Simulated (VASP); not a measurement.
# PbO (F-43m) in VASP: dielectric tensor with r2SCAN

Aim: the dielectric tensor of PbO with r2SCAN.

All numbers are computed with VASP 6.6.1; they aren't measurements. Logs are shortened: lines on timing, memory, paths and dates and some standing lists are left out, and cuts for length are marked.

### Step 1. The cell of the first run

The structure is cubic, space group F-43m (No. 216). Conventional cell: a = 5.598 Å, b = 5.598 Å, c = 5.598 Å, α = 90.00°, β = 90.00°, γ = 90.00°. Within 3.2 Å of Pb (site symmetry -43m) lie 4 O at 2.42 Å. Within 3.2 Å of O (site symmetry -43m) lie 4 Pb at 2.42 Å.

### Step 2. Dielectric tensor, r2SCAN

INCAR

```
  ALGO = Normal
  EDIFF = 1E-8
  ENCUT = 520
  ISIF = 2
  ISMEAR = 0
  LASPH = T
  LCALCEPS = T
  LCHARG = F
  LMIXTAU = T
  LREAL = F
  LWAVE = F
  METAGGA = R2SCAN
  NELM = 80
  PREC = Accurate
  SIGMA = 0.01
```

KPOINTS

```
k-points
0
Gamma
  6 6 6
```

POSCAR

```
PbO
1.0
    0.0000000000      2.7987768028      2.7987768028
    2.7987768028      0.0000000000      2.7987768028
    2.7987768028      2.7987768028      0.0000000000
Pb O
1 1
Direct
    0.0000000000      0.0000000000      0.0000000000
    0.2500000000      0.2500000000      0.2500000000
```

Potentials or basis: VASP PAW PBE potentials, release 64 (Pb_d, O).

The run is started by

```bash
$ cat potpaw_PBE.64/Pb_d/POTCAR potpaw_PBE.64/O/POTCAR > POTCAR
$ mpirun -np 1 vasp_std > vasp.out
```

OUTCAR:

```text
EDIFF = 1E-8
   ENCUT = 520
   ISIF = 2
   ISMEAR = 0
   LASPH = T
   LREAL = F
   METAGGA = R2SCAN
   NELM = 80
   PREC = Accurate

 ion  position               nearest neighbor table
   1  0.000  0.000  0.000-   2 2.42   2 2.42   2 2.42   2 2.42
   2  0.250  0.250  0.250-   1 2.42   1 2.42   1 2.42   1 2.42

  LATTYP: Found a face centered cubic cell.
 ALAT       =     5.5975536056

  Lattice vectors:

 A1 = (   0.0000000000,   2.7987768028,   2.7987768028)
 A2 = (   2.7987768028,   0.0000000000,   2.7987768028)
 A3 = (   2.7987768028,   2.7987768028,   0.0000000000)

Analysis of symmetry for initial positions (statically):
=====================================================================
 Subroutine PRICEL returns:
 Original cell was already a primitive cell.

 Routine SETGRP: Setting up the symmetry group for a
 face centered cubic supercell.

 Subroutine GETGRP returns: Found 24 space group operations
 (whereof 24 operations were pure point group operations)
 out of a pool of 48 trial point group operations.

The static configuration has the point symmetry T_d .

Analysis of symmetry for dynamics (positions and initial velocities):
=====================================================================
 Subroutine PRICEL returns:
 Original cell was already a primitive cell.

 Routine SETGRP: Setting up the symmetry group for a
 face centered cubic supercell.

 Subroutine GETGRP returns: Found 24 space group operations
 (whereof 24 operations were pure point group operations)
 out of a pool of 48 trial point group operations.

The dynamic configuration has the point symmetry T_d .

 Subroutine INISYM returns: Found 24 space group operations
 (whereof 24 operations are pure point group operations),
 and found     1 'primitive' translations

----------------------------------------------------------------------------------------

                                     Primitive cell

  volume of cell :      43.8465

  direct lattice vectors                    reciprocal lattice vectors
     0.000000000  2.798776803  2.798776803    -0.178649473  0.178649473  0.178649473
     2.798776803  0.000000000  2.798776803     0.178649473 -0.178649473  0.178649473
     2.798776803  2.798776803  0.000000000     0.178649473  0.178649473 -0.178649473

  length of vectors
     3.958068113  3.958068113  3.958068113     0.309429963  0.309429963  0.309429963

  position of ions in fractional coordinates (direct lattice)
     0.000000000  0.000000000  0.000000000
     0.250000000  0.250000000  0.250000000

  ion indices of the primitive-cell ions
   primitive index   ion index
                 1           1
                 2           2

----------------------------------------------------------------------------------------

 KPOINTS: k-points

Automatic generation of k-mesh.
 Grid dimensions read from file:
 generate k-points for:    6    6    6

 Generating k-lattice:

  Cartesian coordinates                     Fractional coordinates (reciprocal lattice)
    -0.029774912  0.029774912  0.029774912     0.166666667  0.000000000  0.000000000
     0.029774912 -0.029774912  0.029774912     0.000000000  0.166666667  0.000000000
     0.029774912  0.029774912 -0.029774912     0.000000000  0.000000000  0.166666667

  Length of vectors
     0.051571661  0.051571661  0.051571661

  Shift w.r.t. Gamma in fractional coordinates (k-lattice)
     0.000000000  0.000000000  0.000000000

 Subroutine IBZKPT returns following result:
 ===========================================

 Found     16 irreducible k-points:

 Following reciprocal coordinates:
            Coordinates               Weight
  0.000000  0.000000  0.000000      1.000000
  0.166667  0.000000  0.000000      8.000000
  0.333333  0.000000  0.000000      8.000000
  0.500000  0.000000  0.000000      4.000000
  0.166667  0.166667  0.000000      6.000000
  0.333333  0.166667  0.000000     24.000000
[... 8 lines left out ...]
 -0.333333  0.333333  0.166667     24.000000
 -0.333333  0.500000  0.166667     12.000000
   k-points           NKPTS =     16   k-points in BZ     NKDIM =     16   number of bands    NBANDS=     14
   number of dos      NEDOS =    301   number of ions     NIONS =      2
   total plane-waves  NPLWV =  27000
   dimension x,y,z NGX =    30 NGY =   30 NGZ =   30
   dimension x,y,z NGXF=    60 NGYF=   60 NGZF=   60
   ions per type =               1   1
   NGX,Y,Z   is equivalent  to a cutoff of  12.60, 12.60, 12.60 a.u.
   NGXF,Y,Z  is equivalent  to a cutoff of  25.20, 25.20, 25.20 a.u.
 SYSTEM =  unknown system
   PREC   = accura    normal or accurate (medium, high low for compatibility)
   ISTART =      0    job   : 0-new  1-cont  2-samecut
   ICHARG =      2    charge: 1-file 2-atom 10-const
   ISPIN  =      1    spin polarized calculation?
   LNONCOLLINEAR =      F non collinear calculations
   LSORBIT =      F    spin-orbit coupling
   LASPH  =      T    aspherical Exc in radial PAW
   ENCUT  =  520.0 eV  38.22 Ry    6.18 a.u.   7.36  7.36  7.36*2*pi/ulx,y,z
   NELM   =     80;   NELMIN=  2; NELMDL= -5     # of ELM steps
   EDIFF  = 0.1E-07   stopping-criterion for ELM
   LREAL  =      F    real-space projection
   EDIFFG = 0.1E-06   stopping-criterion for IOM
   NSW    =      0    number of steps for IOM
   IBRION =     -1    ionic relax: 0-MD 1-quasi-New 2-CG
   NFREE  =      0    steps in history (QN), initial steepest desc. (CG)
   ISIF   =      2    stress and relaxation
   ISYM   =      2    0-nonsym 1-usesym 2-fastsym
   POTIM  = 0.5000    time-step for ionic-motion
   TEBEG  =    0.0;   TEEND  =   0.0 temperature during run
   PSTRESS=    0.0 pullay stress
   NELECT =      20.0000    total number of electrons
   NUPDOWN=      -1.0000    fix difference up-down
   EMIN   =  10.00;   EMAX   =-10.00  energy-range for DOS
   EFERMI =   0.00;   METHOD = LEGACY
   ISMEAR =     0;   SIGMA  =   0.01  broadening in eV -4-tet -1-fermi 0-gaus
   EFERMI_NEDOS =   21; number of points for ismear=-14 and -15
   IALGO  =     38    algorithm
   IMIX   =      4    mixing-type and parameters
     AMIX     =   0.40;   BMIX     =  1.00
     AMIX_MAG =   1.60;   BMIX_MAG =  1.00
  volume/ion in A,a.u.               =      21.92       147.95
  Fermi-wavevector in a.u.,A,eV,Ry     =   1.260201  2.381435 21.607509  1.588107
  Thomas-Fermi vector in A             =   2.393723
   LORBIT       =      0    0 simple, 1 ext, 2 COOP (PROOUT), +10 PAW based schemes
   METAGGA = R2SCAN    functional components
   LHFCALC =     F    Hartree Fock is set to
   AEXX    =    0.0000 exact exchange contribution
   IVDW    =     0    specifies the selected vdW correction
   LEPSILON=     F    determine dielectric tensor
   LRPA    =     F    only Hartree local field effects (RPA)
   LRPA       =     F
 non-spin polarized calculation
 Gauss-broadening in eV      SIGMA  =   0.01
  energy-cutoff  :      520.00
  volume of cell :       43.85
 maximum number of plane-waves:      1243
 NGX is ok and might be reduce to    30
   NGX = 15   NGY = 15   NGZ = 15

 number of electron      20.0000003 magnetization

 Free energy of the ion-electron system (eV)
  ---------------------------------------------------
  ext. energy  EPLUGINS =         0.00000000
  ---------------------------------------------------
  free energy    TOTEN  =       -64.16706015 eV

  energy without entropy =      -64.16706015  energy(sigma->0) =      -64.16706015

 E-fermi :   4.5241     XC(G=0):  -9.9355

 val. band max:        4.4629778772   @ k =  -0.3333   0.5000   0.1667
 cond. band min:   10000.0000000000   @ k =   0.0000   0.0000   0.0000
 fundamental gap:   9995.5370221228
 Fermi energy:         4.5240773101

 k-point     1 :       0.0000    0.0000    0.0000
  band No.  band energies     occupation
      1     -14.2515      2.00000
      2     -12.4756      2.00000
      3     -12.4749      2.00000
      4     -12.4742      2.00000
      5     -12.3737      2.00000
      6     -12.3737      2.00000
      7      -2.4870      2.00000
      8       2.0905      2.00000
      9       2.0915      2.00000
     10       2.0924      2.00000
     11   10000.0000      0.00000
     12   10000.0000      0.00000
     13   10000.0000      0.00000
     14   10000.0000      0.00000

 k-point     2 :       0.1667    0.0000    0.0000
  band No.  band energies     occupation
      1     -14.2641      2.00000
      2     -12.4596      2.00000
      3     -12.4589      2.00000
      4     -12.3724      2.00000
      5     -12.3721      2.00000
      6     -12.3379      2.00000
      7      -2.7285      2.00000
      8       1.9653      2.00000
      9       1.9666      2.00000
     10       2.2129      2.00000
     11   10000.0000      0.00000
     12   10000.0000      0.00000
     13   10000.0000      0.00000
     14   10000.0000      0.00000

 k-point     3 :       0.3333    0.0000    0.0000
  band No.  band energies     occupation
      1     -14.2983      2.00000
      2     -12.4456      2.00000
      3     -12.4455      2.00000
      4     -12.3523      2.00000
      5     -12.3514      2.00000
      6     -12.0234      2.00000
      7      -3.2606      2.00000
      8       1.7289      2.00000
      9       1.7301      2.00000
     10       2.3035      2.00000
     11   10000.0000      0.00000
     12   10000.0000      0.00000
     13   10000.0000      0.00000
     14   10000.0000      0.00000
[... 324 lines left out ...]
 k-point    23 :       0.0000    0.1667    0.1667
  band No.  band energies     occupation
      1     -14.2682      2.00000
      2     -12.4413      2.00000
      3     -12.4412      2.00000
      4     -12.3916      2.00000
      5     -12.3627      2.00000
      6     -12.3086      2.00000
      7      -2.7801      2.00000
      8       1.7556      2.00000
      9       1.7556      2.00000
     10       2.6125      2.00000
     11   10000.0000      0.00000
     12   10000.0000      0.00000
     13   10000.0000      0.00000
     14   10000.0000      0.00000

 k-point    24 :       0.0000    0.3333    0.1667
  band No.  band energies     occupation
      1     -14.2951      2.00000
      2     -12.4307      2.00000
      3     -12.4182      2.00000
      4     -12.3887      2.00000
      5     -12.3459      2.00000
      6     -12.0497      2.00000
      7      -3.1539      2.00000
      8       1.3040      2.00000
      9       1.4799      2.00000
     10       3.0811      2.00000
     11   10000.0000      0.00000
     12   10000.0000      0.00000
     13   10000.0000      0.00000
     14   10000.0000      0.00000

 [... further k-points ...]

------------------------ aborting loop because EDIFF is reached ----------------------------------------

            Ionic dipole moment: p[ion]=(     8.39633     8.39633     8.39633 ) |e| Angst

 Total electronic dipole moment: p[elc]=(     0.02417     0.02417     0.03828 ) |e| Angst

 MACROSCOPIC STATIC DIELECTRIC TENSOR (including local field effects)
 ------------------------------------------------------
           6.842748    -0.000000     0.000000
          -0.000000     6.842748    -0.000000
           0.000000    -0.000000     6.842748
 ------------------------------------------------------

 PIEZOELECTRIC TENSOR (including local field effects) (e Angst)
          XX          YY          ZZ          XY          YZ          ZX
  --------------------------------------------------------------------------------
  x     0.00000    -0.00000    -0.00000     0.00000    -4.22573     0.00000
  y    -0.00000    -0.00000    -0.00000     0.00000     0.00000    -4.22573
  z    -0.00000    -0.00000     0.00000    -4.22573    -0.00000    -0.00000

 PIEZOELECTRIC TENSOR (including local field effects) (C/m^2)
          XX          YY          ZZ          XY          YZ          ZX
  --------------------------------------------------------------------------------
  x     0.00000    -0.00000    -0.00000     0.00000    -1.54411     0.00000
  y    -0.00000    -0.00000    -0.00000     0.00000     0.00000    -1.54411
  z    -0.00000    -0.00000     0.00000    -1.54411    -0.00000    -0.00000

 BORN EFFECTIVE CHARGES (including local field effects) (in |e|, cummulative output)
 ---------------------------------------------------------------------------------
 ion    1
    1     2.29758     0.00000     0.00000
    2    -0.00000     2.29758     0.00000
    3     0.00000    -0.00000     2.29758
 ion    2
    1    -2.29758     0.00000    -0.00000
    2     0.00000    -2.29758     0.00000
    3     0.00000     0.00000    -2.29758

  FORCE on cell =-STRESS in cart. coord.  units (eV):
  Direction    XX          YY          ZZ          XY          YZ          ZX
  --------------------------------------------------------------------------------------
  -------------------------------------------------------------------------------------
  Total        0.0792099      0.0792099      0.0792099      0.0000000     -0.0000000      0.0000000
  in kB        2.8943782      2.8943782      2.8943782      0.0000000     -0.0000000      0.0000000
  external PRESSURE =       2.8943782 kB  Pullay stress =       0.0000000 kB

 VOLUME and BASIS-vectors are now :
 -----------------------------------------------------------------------------
  energy-cutoff  :      520.00
  volume of cell :       43.85
      direct lattice vectors                 reciprocal lattice vectors
     0.000000000  2.798776803  2.798776803    -0.178649473  0.178649473  0.178649473
     2.798776803  0.000000000  2.798776803     0.178649473 -0.178649473  0.178649473
     2.798776803  2.798776803  0.000000000     0.178649473  0.178649473 -0.178649473

 POSITION                                       TOTAL-FORCE (eV/Angst)
 -----------------------------------------------------------------------------------
      0.00000      0.00000      0.00000         0.000000      0.000000      0.000000
      1.39939      1.39939      1.39939        -0.000000     -0.000000     -0.000000
 -----------------------------------------------------------------------------------
    total drift:                               -0.000000     -0.000000     -0.000000

  FREE ENERGIE OF THE ION-ELECTRON SYSTEM (eV)
  ---------------------------------------------------
  free  energy   TOTEN  =       -64.1670601506 eV

  energy  without entropy=      -64.1670601506  energy(sigma->0) =      -64.16706015
```

Wall time 38 min (1 thread of Intel Xeon Platinum 8488C (Sapphire Rapids), shared host); peak memory 0.32 GiB.

What came out:

* Band gap on the k mesh: 0.65 eV, indirect (least direct gap 0.79 eV)
* Electronic dielectric tensor (diagonal): 6.84
* Born charges (mean of the diagonal): Pb +2.30; O -2.30 e

Electronic dielectric tensor:
```
6.84 0.00 0.00
0.00 6.84 0.00
0.00 0.00 6.84
```

Born effective charge tensors (e):
atom 1, Pb
```
2.30 0.00 0.00
0.00 2.30 0.00
0.00 0.00 2.30
```
atom 2, O
```
-2.30  0.00  0.00
 0.00 -2.30  0.00
 0.00  0.00 -2.30
```

Dipole moments of the cell (e·Å, modulo the quantum; the electronic one includes what the last applied field induces): ionic 8.396, 8.396, 8.396; electronic 0.024, 0.024, 0.038

Caveat: the gap is small at this level, so the dielectric constant is sensitive to it; the PAW data sets were made with another functional, which shifts forces and pressure a little; spin-orbit coupling is left out, which moves the levels of the heavy elements. r2SCAN opens gaps a little over a GGA but as a rule still falls short of measured ones.

Where the log of VASP gives a gap of about 10000 eV, its empty bands hold a placeholder energy. The results here don't use that gap.

A field or a displacement lowers the symmetry, so a later listing in VASP's log can have more k points than the NKPTS at its start.

A second look at the settings:

The output of the VASP run above holds a warning:

```
One or more components of EFIELD_PEAD are too large for comfort. In
all probability, you are too near to the onset of Zener tunneling.
Possible SOLUTIONS:
) Choose a smaller electric field.
) Use a less dense grid of k-points.
```

The finite field is too strong for this gap and k mesh. Near the onset of Zener tunnelling the polarised state is no longer stable, and the response needn't be linear. A weaker field also needs a tight EDIFF, as the signal shrinks with it.

The run was repeated with this line in the INCAR, all else as before:

```
EFIELD_PEAD = 0.002 0.002 0.002
```

The warning no longer appears.

|  | first run | second run |
| --- | --- | --- |
| electronic dielectric constant, mean of the diagonal | 6.84 | 6.74 |
| largest Born charge in size, mean of the diagonal (e) | 2.30 | 2.35 |

With the change the largest Born charge rises by 0.05 e and the dielectric constant falls by 0.10 (1.5 %). The weaker field's signal is nearer the noise of the electronic convergence, so the difference is a guide to the uncertainty rather than a correction.

Both runs used VASP 6.6.1, the later one in a build with local bug fixes that don't change this comparison. The second took 11 min on one core of an Intel Xeon 6975P-C, on a shared host.
